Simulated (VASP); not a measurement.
Here is a VASP 6.6.1 calculation.

The input INCAR:

```
SYSTEM = Mg
ALGO = Normal
EDIFF = 1E-7
EDIFFG = -0.01
ENCUT = 600
GGA_COMPAT = .False.
IBRION = 2
ISIF = 8
ISMEAR = -1
LASPH = .True.
LCHARG = .False.
LREAL = .False.
LWAVE = .False.
NELM = 120
NELMIN = 4
NSW = 80
PREC = Accurate
SIGMA = 0.1
```

KPOINTS

```
k-points
0
Gamma
  16 16 9
  0 0 0
```

The input POSCAR:

```
Mg
1.0
    3.2093000000      0.0000000000      0.0000000000
   -1.6046500000      2.7793350000      0.0000000000
    0.0000000000      0.0000000000      5.2103000000
Mg
2
Direct
    0.3333333333      0.6666666667      0.2500000000
    0.6666666667      0.3333333333      0.7500000000
```

Potentials or basis: VASP PAW LDA potentials, release 64 (Mg_sv).

Run with:

```sh
$ cat potpaw_LDA.64/Mg_sv/POTCAR > POTCAR
$ mpirun -np 1 vasp_std > vasp.out
```

Question: Estimate the relaxed cell.

Answer: a = 3.122 Å, b = 3.122 Å, c = 5.068 Å, α = 90.00°, β = 90.00°, γ = 120.00°.

Question: Estimate the band gap on the k mesh.

Answer: Zero (bands 10 and 11 overlap by 2.28 eV).

Stress tensor (GPa, compression positive):
```
 0.02  0.00  0.00
 0.00  0.02  0.00
 0.00  0.00 -0.14
```

Caveat: the cutoff is under 1.25 times the usual one of these potentials, so pressure, stress and relaxed cells hold a basis-set (Pulay) error. LDA usually gives volumes a few per cent too small.

A second look at the settings:

There is a fault in the input of the VASP run above. ENCUT = 600 eV leaves little margin over the default cutoff (ENMAX) of the Mg_sv potential. An incomplete basis shows most in the stress, where it acts as a false pressure (Pulay stress), and so also in a relaxed cell. The usual choice for stresses is about 1.3 times the largest ENMAX.

So the calculation was run again with this line in the INCAR, and nothing else changed:

```
ENCUT = 650
```

|  | first run | second run |
| --- | --- | --- |
| relaxed volume per atom (Å³) | 21.39 | 21.27 |
| relaxed length of the first cell vector (Å) | 3.122 | 3.116 |
| relaxed length of the third cell vector (Å) | 5.068 | 5.059 |

With the change the relaxed volume per atom shrinks by 0.12 Å³ (0.6 %). As far as this setting goes, the second run's values are the better ones. The other settings and the input cell are as before, and weren't tested.

Both runs used VASP 6.6.1, the later one in a build with local bug fixes that don't change this comparison. The second took 192 s on one core of an Intel Xeon Platinum 8259CL, on a shared host.
